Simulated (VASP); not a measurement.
# ZrS (Fm-3m) in VASP: vibrations by perturbation theory with LDA

Aim: the vibrations by perturbation theory of ZrS with LDA.

Everything below comes from runs of VASP 6.6.1. Logs are shortened: lines on timing, memory, paths and dates and some standing lists are left out, and cuts for length are marked.

## (1) The cell of the first run

Symmetry: Fm-3m, No. 225, cubic system. Conventional cell: a = 5.134 Å, b = 5.134 Å, c = 5.134 Å, α = 90.00°, β = 90.00°, γ = 90.00°. Within 3.4 Å of Zr (site symmetry m-3m) lie 6 S at 2.57 Å. S (site symmetry m-3m) has 6 Zr at 2.57 Å within 3.4 Å.

## (2) Vibrations by perturbation theory, LDA

INCAR reads:

```
SYSTEM = ZrS
PREC = Accurate
ENCUT = 520
EDIFF = 1E-8
ISMEAR = 0
SIGMA = 0.15
LREAL = .False.
LASPH = .True.
NELM = 80
ALGO = Normal
ISIF = 2
LWAVE = .False.
LCHARG = .False.
IBRION = 8
NSW = 1
```

KPOINTS reads:

```
regular mesh
0
Gamma
  16 16 16
  0 0 0
```

POSCAR reads:

```
ZrS
1.0
    0.0000000000      2.5671447250      2.5671447250
    2.5671447250      0.0000000000      2.5671447250
    2.5671447250      2.5671447250      0.0000000000
Zr S
1 1
Direct
    0.0000000000      0.0000000000      0.0000000000
    0.5000000000      0.5000000000      0.5000000000
```

Potentials or basis: VASP PAW LDA potentials, release 64 (Zr_sv, S).

Run with:

```
$ cat potpaw_LDA.64/Zr_sv/POTCAR potpaw_LDA.64/S/POTCAR > POTCAR
$ mpirun -np 1 vasp_std > vasp.out
```

OUTCAR:

```text
SYSTEM = ZrS
   PREC = Accurate
   ENCUT = 520
   EDIFF = 1E-8
   ISMEAR = 0
   LREAL = .False.
   LASPH = .True.
   NELM = 80
   ISIF = 2
   IBRION = 8
   NSW = 1

 ion  position               nearest neighbor table
   1  0.000  0.000  0.000-   2 2.57   2 2.57   2 2.57   2 2.57   2 2.57   2 2.57
   2  0.500  0.500  0.500-   1 2.57   1 2.57   1 2.57   1 2.57   1 2.57   1 2.57

  LATTYP: Found a face centered cubic cell.
 ALAT       =     5.1342894500

  Lattice vectors:

 A1 = (   0.0000000000,   2.5671447250,   2.5671447250)
 A2 = (   2.5671447250,   0.0000000000,   2.5671447250)
 A3 = (   2.5671447250,   2.5671447250,   0.0000000000)

Analysis of symmetry for initial positions (statically):
=====================================================================
 Subroutine PRICEL returns:
 Original cell was already a primitive cell.

 Routine SETGRP: Setting up the symmetry group for a
 face centered cubic supercell.

 Subroutine GETGRP returns: Found 48 space group operations
 (whereof 48 operations were pure point group operations)
 out of a pool of 48 trial point group operations.

The static configuration has the point symmetry O_h .

Analysis of symmetry for dynamics (positions and initial velocities):
=====================================================================
 Subroutine PRICEL returns:
 Original cell was already a primitive cell.

 Routine SETGRP: Setting up the symmetry group for a
 face centered cubic supercell.

 Subroutine GETGRP returns: Found 48 space group operations
 (whereof 48 operations were pure point group operations)
 out of a pool of 48 trial point group operations.

The dynamic configuration has the point symmetry O_h .

 Subroutine INISYM returns: Found 48 space group operations
 (whereof 48 operations are pure point group operations),
 and found     1 'primitive' translations

----------------------------------------------------------------------------------------

                                     Primitive cell

  volume of cell :      33.8362

  direct lattice vectors                    reciprocal lattice vectors
     0.000000000  2.567144725  2.567144725    -0.194768918  0.194768918  0.194768918
     2.567144725  0.000000000  2.567144725     0.194768918 -0.194768918  0.194768918
     2.567144725  2.567144725  0.000000000     0.194768918  0.194768918 -0.194768918

  length of vectors
     3.630490887  3.630490887  3.630490887     0.337349661  0.337349661  0.337349661

  position of ions in fractional coordinates (direct lattice)
     0.000000000  0.000000000  0.000000000
     0.500000000  0.500000000  0.500000000

  ion indices of the primitive-cell ions
   primitive index   ion index
                 1           1
                 2           2

----------------------------------------------------------------------------------------

 KPOINTS: regular mesh

Automatic generation of k-mesh.
 Grid dimensions read from file:
 generate k-points for:   16   16   16

 Generating k-lattice:

  Cartesian coordinates                     Fractional coordinates (reciprocal lattice)
    -0.012173057  0.012173057  0.012173057     0.062500000  0.000000000  0.000000000
     0.012173057 -0.012173057  0.012173057     0.000000000  0.062500000  0.000000000
     0.012173057  0.012173057 -0.012173057     0.000000000  0.000000000  0.062500000

  Length of vectors
     0.021084354  0.021084354  0.021084354

  Shift w.r.t. Gamma in fractional coordinates (k-lattice)
     0.000000000  0.000000000  0.000000000

 Subroutine IBZKPT returns following result:
 ===========================================

 Found    145 irreducible k-points:

 Following reciprocal coordinates:
            Coordinates               Weight
  0.000000  0.000000  0.000000      1.000000
  0.062500  0.000000  0.000000      8.000000
  0.125000  0.000000  0.000000      8.000000
  0.187500  0.000000  0.000000      8.000000
  0.250000  0.000000  0.000000      8.000000
  0.312500  0.000000  0.000000      8.000000
[... 16 lines left out ...]
 -0.125000  0.062500  0.000000     24.000000
 -0.062500  0.062500  0.000000     12.000000
 [... further k-points ...]
   k-points           NKPTS =    145   k-points in BZ     NKDIM =    145   number of bands    NBANDS=     13
   number of dos      NEDOS =    301   number of ions     NIONS =      2
   total plane-waves  NPLWV =  21952
   dimension x,y,z NGX =    28 NGY =   28 NGZ =   28
   dimension x,y,z NGXF=    56 NGYF=   56 NGZF=   56
   ions per type =               1   1
   NGX,Y,Z   is equivalent  to a cutoff of  12.82, 12.82, 12.82 a.u.
   NGXF,Y,Z  is equivalent  to a cutoff of  25.64, 25.64, 25.64 a.u.
 SYSTEM =  ZrS
   PREC   = accura    normal or accurate (medium, high low for compatibility)
   ISTART =      0    job   : 0-new  1-cont  2-samecut
   ICHARG =      2    charge: 1-file 2-atom 10-const
   ISPIN  =      1    spin polarized calculation?
   LNONCOLLINEAR =      F non collinear calculations
   LSORBIT =      F    spin-orbit coupling
   LASPH  =      T    aspherical Exc in radial PAW
   ENCUT  =  520.0 eV  38.22 Ry    6.18 a.u.   6.75  6.75  6.75*2*pi/ulx,y,z
   NELM   =     80;   NELMIN=  2; NELMDL= -5     # of ELM steps
   EDIFF  = 0.1E-07   stopping-criterion for ELM
   LREAL  =      F    real-space projection
   EDIFFG = 0.1E-06   stopping-criterion for IOM
   NSW    =      1    number of steps for IOM
   IBRION =      8    ionic relax: 0-MD 1-quasi-New 2-CG
   NFREE  =      0    steps in history (QN), initial steepest desc. (CG)
   ISIF   =      2    stress and relaxation
   ISYM   =      2    0-nonsym 1-usesym 2-fastsym
   POTIM  = 0.5000    time-step for ionic-motion
   TEBEG  =    0.0;   TEEND  =   0.0 temperature during run
   PSTRESS=    0.0 pullay stress
   NELECT =      18.0000    total number of electrons
   NUPDOWN=      -1.0000    fix difference up-down
   EMIN   =  10.00;   EMAX   =-10.00  energy-range for DOS
   EFERMI =   0.00;   METHOD = LEGACY
   ISMEAR =     0;   SIGMA  =   0.15  broadening in eV -4-tet -1-fermi 0-gaus
   EFERMI_NEDOS =   21; number of points for ismear=-14 and -15
   IALGO  =     38    algorithm
   IMIX   =      4    mixing-type and parameters
     AMIX     =   0.40;   BMIX     =  1.00
     AMIX_MAG =   1.60;   BMIX_MAG =  1.00
  volume/ion in A,a.u.               =      16.92       114.17
  Fermi-wavevector in a.u.,A,eV,Ry     =   1.326494  2.506710 23.940628  1.759587
  Thomas-Fermi vector in A             =   2.455877
   LORBIT       =      0    0 simple, 1 ext, 2 COOP (PROOUT), +10 PAW based schemes
   GGA     = CA    functional components
   LHFCALC =     F    Hartree Fock is set to
   AEXX    =    0.0000 exact exchange contribution
   IVDW    =     0    specifies the selected vdW correction
   LEPSILON=     F    determine dielectric tensor
   LRPA    =     F    only Hartree local field effects (RPA)
 non-spin polarized calculation
 Gauss-broadening in eV      SIGMA  =   0.15
  energy-cutoff  :      520.00
  volume of cell :       33.84
 maximum number of plane-waves:       941
   NGX = 13   NGY = 13   NGZ = 13

--------------------------------------- Ionic step        1  -------------------------------------------

 number of electron      17.9999999 magnetization

 Free energy of the ion-electron system (eV)
  ---------------------------------------------------
  ext. energy  EPLUGINS =         0.00000000
  ---------------------------------------------------
  free energy    TOTEN  =       -17.16971551 eV

  energy without entropy =      -17.15703376  energy(sigma->0) =      -17.16337464

 E-fermi :  11.3842     XC(G=0): -11.8553

 val. band max:       11.3777264738   @ k =  -0.2500   0.1875   0.0000
 cond. band min:      11.3861937891   @ k =   0.3125   0.1250   0.0625
 fundamental gap:      0.0084673153
 Fermi energy:        11.3842063478

 k-point     1 :       0.0000    0.0000    0.0000
  band No.  band energies     occupation
      1     -38.1709      2.00000
      2     -16.2899      2.00000
      3     -16.2899      2.00000
      4     -16.2899      2.00000
      5      -4.6678      2.00000
      6       7.8814      2.00000
      7       7.8814      2.00000
      8       7.8814      2.00000
      9       9.8643      2.00000
     10       9.8643      2.00000
     11       9.8643      2.00000
     12      10.6041      2.00000
     13      10.6041      2.00000
[... 354 lines left out ...]
  band No.  band energies     occupation
      1     -38.1671      2.00000
      2     -16.3348      2.00000
      3     -16.3009      2.00000
      4     -16.2907      2.00000
      5      -4.5162      2.00000
      6       7.0033      2.00000
      7       7.2218      2.00000
      8       7.5411      2.00000
      9       9.9930      2.00000
     10      10.1304      2.00000
     11      10.3253      2.00000
     12      11.0052      1.99965
     13      11.6085      0.03449

 [... further k-points ...]
[... 5 lines left out ...]
  --------------------------------------------------------------------------------------
  -------------------------------------------------------------------------------------
  Total        0.0320687      0.0320687      0.0320687      0.0000000     -0.0000000      0.0000000
  in kB        1.5184878      1.5184878      1.5184878      0.0000000     -0.0000000      0.0000000
  external PRESSURE =       1.5184878 kB  Pullay stress =       0.0000000 kB

 VOLUME and BASIS-vectors are now :
 -----------------------------------------------------------------------------
  energy-cutoff  :      520.00
  volume of cell :       33.84
      direct lattice vectors                 reciprocal lattice vectors
     0.000000000  2.567144725  2.567144725    -0.194768918  0.194768918  0.194768918
     2.567144725  0.000000000  2.567144725     0.194768918 -0.194768918  0.194768918
     2.567144725  2.567144725  0.000000000     0.194768918  0.194768918 -0.194768918

 POSITION                                       TOTAL-FORCE (eV/Angst)
 -----------------------------------------------------------------------------------
      0.00000      0.00000      0.00000         0.000000      0.000000     -0.000000
      2.56714      2.56714      2.56714        -0.000000     -0.000000      0.000000
 -----------------------------------------------------------------------------------
    total drift:                                0.000000      0.000000      0.000000

  FREE ENERGIE OF THE ION-ELECTRON SYSTEM (eV)
  ---------------------------------------------------
  free  energy   TOTEN  =       -17.1697155137 eV

  energy  without entropy=      -17.1570337642  energy(sigma->0) =      -17.16337464

[... ionic steps 2 to 3 ...]

--------------------------------------- Ionic step        4  -------------------------------------------

------------------------ aborting loop because EDIFF is reached ----------------------------------------

[... ionic steps 5 to 6 ...]

--------------------------------------- Ionic step        7  -------------------------------------------

 Free energy of the ion-electron system (eV)
  ---------------------------------------------------
  ---------------------------------------------------
  free energy    TOTEN  =        -0.10542466 eV

  energy without entropy =       -0.10542466

------------------------ aborting loop because EDIFF is reached ----------------------------------------

 INTERNAL STRAIN TENSOR  FOR ION    2  DIRECTION 1   (eV/Angst):
 -----------------------------------------------------------------------------
     0.03726 -0.00000  0.00000
     0.00000 -0.01740  0.00000
    -0.00000  0.00000 -0.01740

 INTERNAL STRAIN TENSOR FOR ION    2 for displacements in x,y,z  (eV/Angst):
          X           Y           Z          XY          YZ          ZX
  --------------------------------------------------------------------------------
  x     0.00000     0.00000     0.00000     0.00000     0.00000     0.00000
  y     0.00000     0.00000     0.00000     0.00000     0.00000     0.00000
  z     0.00000     0.00000     0.00000     0.00000     0.00000     0.00000

 SECOND DERIVATIVES (NOT SYMMETRIZED)
 ------------------------------------
               1X          1Y          1Z          2X          2Y          2Z
  1X    -6.587939    0.000000    0.000000    6.587939    0.000000    0.000000
  1Y     0.000000   -6.587939    0.000000    0.000000    6.587939    0.000000
  1Z     0.000000    0.000000   -6.587939    0.000000    0.000000    6.587939
  2X     6.410260    0.000000    0.000000   -6.410260    0.000000    0.000000
  2Y     0.000000    6.410260    0.000000    0.000000   -6.410260    0.000000
  2Z     0.000000    0.000000    6.410260    0.000000    0.000000   -6.410260

 Eigenvectors and eigenvalues of the dynamical matrix
 ----------------------------------------------------

   1 f  =    8.155362 THz    51.241649 2PiTHz  272.033588 cm-1    33.727851 meV
             X         Y         Z           dx          dy          dz
      0.000000  0.000000  0.000000     0.062312    0.034637    0.510212
      2.567145  2.567145  2.567145    -0.103668   -0.057625   -0.848842
[... 21 lines left out ...]
   6 f/i=    0.049225 THz     0.309291 2PiTHz    1.641975 cm-1     0.203579 meV
             X         Y         Z           dx          dy          dz
      0.000000  0.000000  0.000000     0.580407   -0.606055   -0.174432
      2.567145  2.567145  2.567145     0.348864   -0.364280   -0.104846

--------------------------------------------------------------------------------------------------------

 ELASTIC MODULI CONTR FROM IONIC RELAXATION (kBar)
 Direction    XX          YY          ZZ          XY          YZ          ZX
 --------------------------------------------------------------------------------
 XX           0.0000      0.0000      0.0000      0.0000      0.0000      0.0000
 YY           0.0000      0.0000      0.0000      0.0000      0.0000      0.0000
 ZZ           0.0000      0.0000      0.0000      0.0000      0.0000      0.0000
 XY           0.0000      0.0000      0.0000      0.0000      0.0000      0.0000
 YZ           0.0000      0.0000      0.0000      0.0000      0.0000      0.0000
 ZX           0.0000      0.0000      0.0000      0.0000      0.0000      0.0000
 --------------------------------------------------------------------------------
```

Wall time 11 min (1 thread of Oxide Virtual Turin-like, shared host); peak memory 0.4 GiB.

Results:

- Highest phonon frequency at Γ, LO-TO splitting left out: 272 cm⁻¹

Phonon frequencies in cm⁻¹ (negative: imaginary):
| q point | frequencies |
| --- | --- |
| (0.000, 0.000, 0.000) | -2 -2 -2 272 272 272 |

A second look at the settings:

There is a warning in the output of the VASP run above:

```
Your highest band is occupied at some k-points! Unless you are
performing a calculation for an insulator or semiconductor, without
unoccupied bands, you have included TOO FEW BANDS!! Please increase
the parameter NBANDS in file INCAR to ensure that the highest band
is unoccupied at all k-points. It is always recommended to include
a few unoccupied bands to accelerate the convergence of
molecular-dynamics runs (even for insulators or semiconductors),
since the presence of unoccupied bands improves wavefunction
prediction and helps to suppress 'band-crossings'.
```

With 13 bands the highest one wasn't always empty. A run without an empty band can't tell whether further states should be occupied, and if they should, its results are off.

The run was repeated with this line in the INCAR, all else as before:

```
NBANDS = 19
```

The warning no longer appears.

|  | first run | second run |
| --- | --- | --- |
| lowest mode of the calculated cell (cm⁻¹) | -2 | 0 |
| highest mode of the calculated cell (cm⁻¹) | 272 | 271 |

A negative frequency stands for an imaginary one. Here the changes are small in absolute terms, which could only be known by checking.

Both runs used VASP 6.6.1, the later one in a build with local bug fixes. The second took 6.2 min on one core of an Intel Xeon 6975P-C, on a shared host.
